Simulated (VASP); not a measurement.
Crystal: Nb2SnSe.

```
Nb Sn Se
1.0
     3.43838    0.00822   -0.05628
    -3.42414    5.92294    0.08978
    -0.12941    0.04448    7.74363
Nb Sn Se
4 2 2
Direct
  0.65598 0.14611 0.73180
  0.57036 0.64609 0.71601
  0.67260 0.16453 0.28026
  0.65493 0.65075 0.29013
  0.97977 0.98723 0.99254
  0.00921 0.48888 0.01175
  0.34725 0.31112 0.49963
  0.29586 0.81317 0.47932
```

The cell was built by a generator and needn't be a form met in nature.

- Program: VASP 6.6.1
- Task: relaxation of cell and atoms
- Functional: PBE
- Potentials or basis: VASP PAW PBE potentials, release 64 (Nb_sv, Sn_d, Se)
- Cutoff: 520 eV
- k mesh: 8 × 8 × 3
- Occupations: gaussian, width 0.15 eV
- Spin: no spin polarisation

At the start: pressure 0.4 GPa; volume 19.73 Å³/atom.

Problem. How do energy, volume and symmetry change on relaxing?

Solution. Over 26 steps the energy falls by 108.5 meV/atom and the volume is 19.31 Å³/atom (-2.1 %); space group P-6m2 (No. 187, to 0.05 Å).

Step by step:
```csv
step,energy change (eV),largest force (eV/Å),pressure (GPa),volume (Å³)
1,0.0000,2.5515,0.41,157.87
2,-0.5675,0.9706,-2.83,158.83
3,-0.5832,1.0299,-2.72,158.75
4,-0.7381,0.8436,3.05,151.54
5,-0.7436,0.9158,2.18,152.50
6,-0.8226,0.3253,-0.34,154.68
7,-0.8261,0.3860,-0.20,154.54
8,-0.8516,0.1790,-0.17,154.37
9,-0.8540,0.1925,-0.15,154.32
10,-0.8608,0.0882,0.29,153.87
11,-0.8612,0.0925,0.34,153.80
12,-0.8613,0.1107,0.50,153.66
13,-0.8614,0.0993,0.39,153.73
14,-0.8638,0.1066,-0.34,154.59
15,-0.8639,0.0958,-0.22,154.44
16,-0.8656,0.0951,0.00,154.21
17,-0.8658,0.0954,0.07,154.16
18,-0.8669,0.0632,0.01,154.27
19,-0.8672,0.0459,-0.03,154.31
20,-0.8673,0.0502,-0.08,154.41
21,-0.8673,0.0558,-0.08,154.36
22,-0.8678,0.0366,0.09,154.19
23,-0.8679,0.0378,0.05,154.21
24,-0.8679,0.0359,0.07,154.19
25,-0.8679,0.0391,0.12,154.20
26,-0.8679,0.0238,-0.20,154.51
```

Final structure:
```yaml
crystal:
  lattice:
    - [3.37558, 0.00001, 0.00077]
    - [-3.37408, 5.87137, -0.00003]
    - [-0.00135, 0.00010, 7.79602]
  atoms:
    - { symbol: Nb, position: [0.64865, 0.15106, 0.72463] }
    - { symbol: Nb, position: [0.64713, 0.65082, 0.72503] }
    - { symbol: Nb, position: [0.64823, 0.15091, 0.27562] }
    - { symbol: Nb, position: [0.64789, 0.65126, 0.27535] }
    - { symbol: Sn, position: [0.98167, 0.98383, 0.00012] }
    - { symbol: Sn, position: [0.98102, 0.48322, 0.00017] }
    - { symbol: Se, position: [0.31626, 0.31851, 0.50012] }
    - { symbol: Se, position: [0.31511, 0.81828, 0.50040] }
```

The PBE cell relaxation behind this (8 atoms in its input) needed 49 min of wall time on 4 MPI ranks of AMD EPYC 9R45 (Zen 5). Launch command: `mpirun -np 4 vasp_std > vasp.out`. The host was shared, so the time is rough.

Refining the calculation:

There is a warning in the output of the VASP run above:

```
You have a (more or less) 'small supercell' and for smaller cells
it is recommended to use the reciprocal-space projection scheme!
The real-space optimization is not efficient for small cells and it
is also less accurate ...
Therefore, set LREAL=.FALSE. in the INCAR file.
```

LREAL = Auto evaluates the projectors on a real-space grid. That approximation is meant to save time in large cells, and LREAL = .FALSE. avoids its error.

The run was repeated with this line in the INCAR, all else as before:

```
LREAL = .FALSE.
```

The warning no longer appears.

|  | first run | second run |
| --- | --- | --- |
| relaxed volume per atom (Å³) | 19.31 | 19.29 |
| relaxed length of the first cell vector (Å) | 3.376 | 3.374 |
| relaxed length of the third cell vector (Å) | 7.796 | 7.796 |

Here the values hardly move, which could only be known by checking.

Both runs used VASP 6.6.1, the later one in a build with local bug fixes. The second took 7.5 h on one core of an Intel Xeon Platinum 8375C, on a shared host.
